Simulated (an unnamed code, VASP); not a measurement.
# MoSO: VASP beside the unnamed code, part 2 of 2

Wanted: the spread between two codes on one cell, functional and k mesh. Of the first pair: The structure shown is the start of the unnamed-code relaxation below; VASP solves that cell, so the two are compared at the walk's first step.

VASP 6.6.1 and the unnamed code.

So far: The structure; the unnamed code: relaxation, PBE; VASP: single point, PBE, start cell, pair 1.

### 3. VASP: single point, PBE, start cell, pair 1 (continued)

Level of this step: PBE, no spin polarisation; plane waves and PAW (Mo_sv, S, O) (VASP).

Numbers of over 12 decimals in the logs are rounded to 6 here.

OUTCAR, selected parts (step 3):

```text
ion  position               nearest neighbor table
   1  0.000  0.000  0.325-   3 2.18   2 2.18   3 2.18   3 2.18   2 2.18   2 2.18
   2  0.667  0.333  0.277-   1 2.18   1 2.18   1 2.18
   3  0.667  0.333  0.373-   1 2.18   1 2.18   1 2.18

  LATTYP: Found a hexagonal cell.
 ALAT       =     2.8634180000
 C/A-ratio  =    10.2873181631

 Subroutine GETGRP returns: Found  6 space group operations
 (whereof  6 operations were pure point group operations)

The static configuration has the point symmetry C_3v.

 Found     16 irreducible k-points:

   k-points           NKPTS =     16   k-points in BZ     NKDIM =     16   number of bands    NBANDS=     19

   dimension x,y,z NGX =    24 NGY =   24 NGZ =  224
   dimension x,y,z NGXF=    48 NGYF=   48 NGZF=  448

   ENCUT  =  520.0 eV  38.22 Ry    6.18 a.u.   5.32  5.32 54.77*2*pi/ulx,y,z

   NELECT =      26.0000    total number of electrons

 k-points in reciprocal lattice and weights: Automatic mesh
   0.00000000  0.00000000  0.00000000       0.008
   0.09090909  0.00000000  0.00000000       0.050
   0.18181818  0.00000000  0.00000000       0.050
   0.27272727  0.00000000  0.00000000       0.050
   0.36363636  0.00000000  0.00000000       0.050
   0.45454545  0.00000000  0.00000000       0.050
   0.09090909  0.09090909  0.00000000       0.050
   0.18181818  0.09090909  0.00000000       0.099
   0.27272727  0.09090909  0.00000000       0.099
[...]
0.27272727  0.27272727  0.00000000       0.050
   0.36363636  0.27272727  0.00000000       0.050

 dipolmoment           0.000000      0.000000      0.104617 electrons x Angstroem

 average (electrostatic) potential at core
       1 -85.8061       2 -95.9851       3 -79.0758

 E-fermi :  -3.4352

 k-point     1 :       0.0000    0.0000    0.0000
  band No.  band energies     occupation
    ...
      9      -7.6279      2.00000
     10      -6.2667      2.00000
     11      -6.1417      2.00000
     12      -6.1417      2.00000
     13      -4.3577      2.00000
     14      -2.3168      0.00000
     15      -2.3168      0.00000
     16       0.3247      0.00000
     17       0.3247      0.00000
     18       0.9574      0.00000
    ...

 k-point     2 :       0.0909    0.0000    0.0000
  band No.  band energies     occupation
    ...
      9      -7.4540      2.00000
     10      -6.9219      2.00000
     11      -6.3454      2.00000
     12      -5.6919      2.00000
     13      -4.4271      2.00000
     14      -2.4027      0.00000
     15      -2.2523      0.00000
     16      -0.0308      0.00000
     17       0.4167      0.00000
     18       1.1818      0.00000
    ...

 k-point     3 :       0.1818    0.0000    0.0000
  band No.  band energies     occupation
    ...
      9      -7.5914      2.00000
     10      -7.0876      2.00000
     11      -6.7112      2.00000
     12      -5.6308      2.00000
     13      -4.7569      2.00000
     14      -2.3559      0.00000
     15      -2.1152      0.00000
     16      -0.4986      0.00000
     17       0.6521      0.00000
     18       1.7637      0.00000
    ...

  Total        8.6506777      8.6506796      4.6022544     -0.0000000      0.0000000      0.0000000
  in kB       66.2633844     66.2633988     35.2528391     -0.0000000      0.0000000      0.0000000
  external PRESSURE =      55.9265408 kB  Pullay stress =       0.0000000 kB

  energy-cutoff  :      520.00
  volume of cell :      209.16
      direct lattice vectors                 reciprocal lattice vectors
     2.863418000  0.000000000  0.000000000     0.349232980  0.201629733  0.000000000
    -1.431709000  2.479793000  0.000000000     0.000000000  0.403259466  0.000000000
     0.000000000  0.000000000 29.456892000     0.000000000  0.000000000  0.033947913

 POSITION                                       TOTAL-FORCE (eV/Angst)
 -----------------------------------------------------------------------------------
      0.00000      0.00000      9.56515         0.000000     -0.000000     10.548889
      1.43171      0.82660      8.15093         0.000000     -0.000000     -6.913429
      1.43171      0.82660     10.97937        -0.000000      0.000000     -3.635460
 -----------------------------------------------------------------------------------
    total drift:                                0.000000     -0.000539     -0.000086

  FREE ENERGIE OF THE ION-ELECTRON SYSTEM (eV)
  ---------------------------------------------------
  free  energy   TOTEN  =       -22.4504930116 eV

  energy  without entropy=      -22.4504930107  energy(sigma->0) =      -22.45049301

 vacuum level on the upper side and lower side of the slab         4.061         1.396

 total charge
# of ion       s       p       d       tot
------------------------------------------
    1        2.348   6.310   4.167  12.825
    2        1.371   2.512   0.000   3.883
    3        1.597   3.264   0.000   4.861
--------------------------------------------------
tot          5.316  12.086   4.167  21.569

[... 3 further parts left out ...]
```

This run has no spin polarisation, so a moment on Mo, if there is one, isn't seen. The gap is read on the k-mesh alone, so it is an upper bound where the band edges lie off the mesh.

### 4. Differences

Known differences besides the potentials themselves: the unnamed code cuts the interaction across the vacuum, VASP repeats the sheet with a dipole correction (LDIPOL); the cutoff is 420 eV in the unnamed code and 520 eV in VASP. Total energies have different zeros and are not compared.

Forces (eV/Å; atoms numbered as in POSCAR):

```csv
atom,"unnamed code x, y, z","VASP x, y, z"
Mo1,"0.000, 0.000, 10.650","0.000, 0.000, 10.549"
S2,"0.000, 0.000, -6.960","0.000, 0.000, -6.913"
O3,"0.000, 0.000, -3.690","0.000, 0.000, -3.635"
```

The forces differ by 41 meV/Å r.m.s., which is 0.9 % of the r.m.s. force of 4.375 eV/Å (both taken over all components). Where the cell holds vacuum, a pressure given here is an average over it and none of the material.

### 5. The unnamed code: relaxation, PBE

This run makes the geometry at which the two programs are then compared.

The structure compared here is the end of the unnamed-code relaxation.

This is the run of step 2 again, met here at its other cell.

### 6. VASP: single point, PBE, relaxed cell, pair 2

The same cell, functional, mesh and smearing now go to VASP, with its own data sets.

INCAR

```
SYSTEM = MoSO
PREC = Accurate
ENCUT = 520
EDIFF = 1E-06
NELM = 120
ISMEAR = -1
SIGMA = 0.05
LREAL = .FALSE.
ALGO = Normal
GGA = PE
NBANDS = 19
LASPH = .TRUE.
LORBIT = 11
LWAVE = .FALSE.
LCHARG = .FALSE.
ISIF = 2
LDIPOL = .TRUE.
IDIPOL = 3
DIPOL = 0.5 0.5 0.325
LVHAR = .TRUE.
GGA_COMPAT = .FALSE.
EFERMI = MIDGAP
NELMDL = -8
KPAR = 2
```

POSCAR

```
MoSO
1.0
    2.9996941951      0.0000000000      0.0000000000
   -1.4998470975      2.5978113765      0.0000000000
    0.0000000000      0.0000000000     29.4568920398
Mo S O
1 1 1
Direct
    0.0000000000      0.0000000000      0.3301489392
    0.6666666667      0.3333333333      0.2748537862
    0.6666666667      0.3333333333      0.3691477030
```

KPOINTS

```
Automatic mesh
0
Gamma
11 11 1
0 0 0
```

PAW data sets: Mo_sv, S and O (PBE family, release 64).

Run with:

```console
$ mpirun -np 2 vasp_std
```

What it wrote:

```text
[... set-up lines as in an earlier step ...]
 entering main loop
       N       E                     dE             d eps       ncg     rms          rms(c)
DAV:   1     0.175712974926E+03    0.17571E+03   -0.13454E+04   840   0.105E+03
DAV:   2    -0.122646779911E+02   -0.18798E+03   -0.18310E+03   865   0.241E+02
DAV:   3    -0.270776565515E+02   -0.14813E+02   -0.14729E+02   831   0.672E+01
DAV:   4    -0.272945376605E+02   -0.21688E+00   -0.21593E+00   814   0.824E+00
[...]
DAV:  25    -0.239520440294E+02   -0.27720E-05   -0.62202E-08   498   0.121E-03    0.372E-04
DAV:  26    -0.239520466128E+02   -0.25834E-05   -0.77783E-08   517   0.110E-03    0.192E-04
DAV:  27    -0.239520475936E+02   -0.98074E-06   -0.18859E-08   444   0.535E-04
   1 F= -.23952048E+02 E0= -.23952047E+02  d E =-.504620E-06
```

Hardware: 2 MPI ranks of Intel Xeon Platinum 8259CL at 2.50GHz (Skylake/Cascade Lake), shared host.

Parts of OUTCAR (step 6):

```text
  Total        0.0773993      0.0773993      0.0033892      0.0000000      0.0000000      0.0000000
  in kB        0.5402266      0.5402266      0.0236559      0.0000000      0.0000000      0.0000000
  external PRESSURE =       0.3680364 kB  Pullay stress =       0.0000000 kB

 POSITION                                       TOTAL-FORCE (eV/Angst)
 -----------------------------------------------------------------------------------
      0.00000      0.00000      9.72516         0.000000      0.000000     -0.059185
      1.49985      0.86594      8.09634        -0.000000      0.000000      0.010667
      1.49985      0.86594     10.87394        -0.000000      0.000000      0.048518
 -----------------------------------------------------------------------------------
    total drift:                               -0.000000      0.000000     -0.000356

  FREE ENERGIE OF THE ION-ELECTRON SYSTEM (eV)
  ---------------------------------------------------
  free  energy   TOTEN  =       -23.9520475936 eV

  energy  without entropy=      -23.9520470889  energy(sigma->0) =      -23.95204734

[... 1 part as in an earlier step ...]

[... 2 further parts left out ...]
[key lines of the parts left out:]
E-fermi :  -2.7696
```

### 7. Comparison

Both answers:

```csv
quantity,unnamed code,VASP,difference
gap on the k mesh (eV),1.171,1.169,+0.001
```

Forces (eV/Å; atoms numbered as in POSCAR):

```csv
atom,"unnamed code x, y, z","VASP x, y, z"
Mo1,"0.000, 0.000, 0.000","0.000, 0.000, -0.059"
S2,"0.000, 0.000, 0.000","0.000, 0.000, 0.011"
O3,"0.000, 0.000, 0.000","0.000, 0.000, 0.049"
```

The forces differ by 26 meV/Å r.m.s., where the r.m.s. force is 0.000 eV/Å in the unnamed code and 0.026 eV/Å in VASP: the atoms lie near their places of rest in the unnamed code, so a percentage would say little (all taken over all components). A gap on the mesh is an upper bound, since the band edges may lie between its points. Where the cell holds vacuum, a pressure given here is an average over it and none of the material.

### 8. What came out

```yaml
r_m_s_force_difference_single_point_pbe_start_cell_pair_1: 0.94 % of the r.m.s. force
r_m_s_force_difference_single_point_pbe_relaxed_cell_pair_2: 26 meV/Å
```

In words: The r.m.s. force difference is 26 meV/Å (single point, PBE, relaxed cell, pair 2), beyond the 12 meV/Å picked in this series as the mark of a large difference. What causes the difference of the single point, PBE, relaxed cell, pair 2 pair stays open here. 1 further pair of this series is not shown here. Such differences can come from data sets, numerical settings and the points named under the comparisons, not from the functional's error against experiment.

[Lines on the potential files, build, host, timing and source positions are cut from VASP's logs without a mark.]

[Logs are printed without paths, hosts, clocks, repeated set-up lines and the standing remarks that a program may print on its own settings, such as how far it seeks lower states.]

[Hosts, paths, dates, database ids (printed as entryN), source tags and the programs' standing remarks are cut or masked in the printed files.]

[VASP runs that did not converge can be left out without a line of their own.]
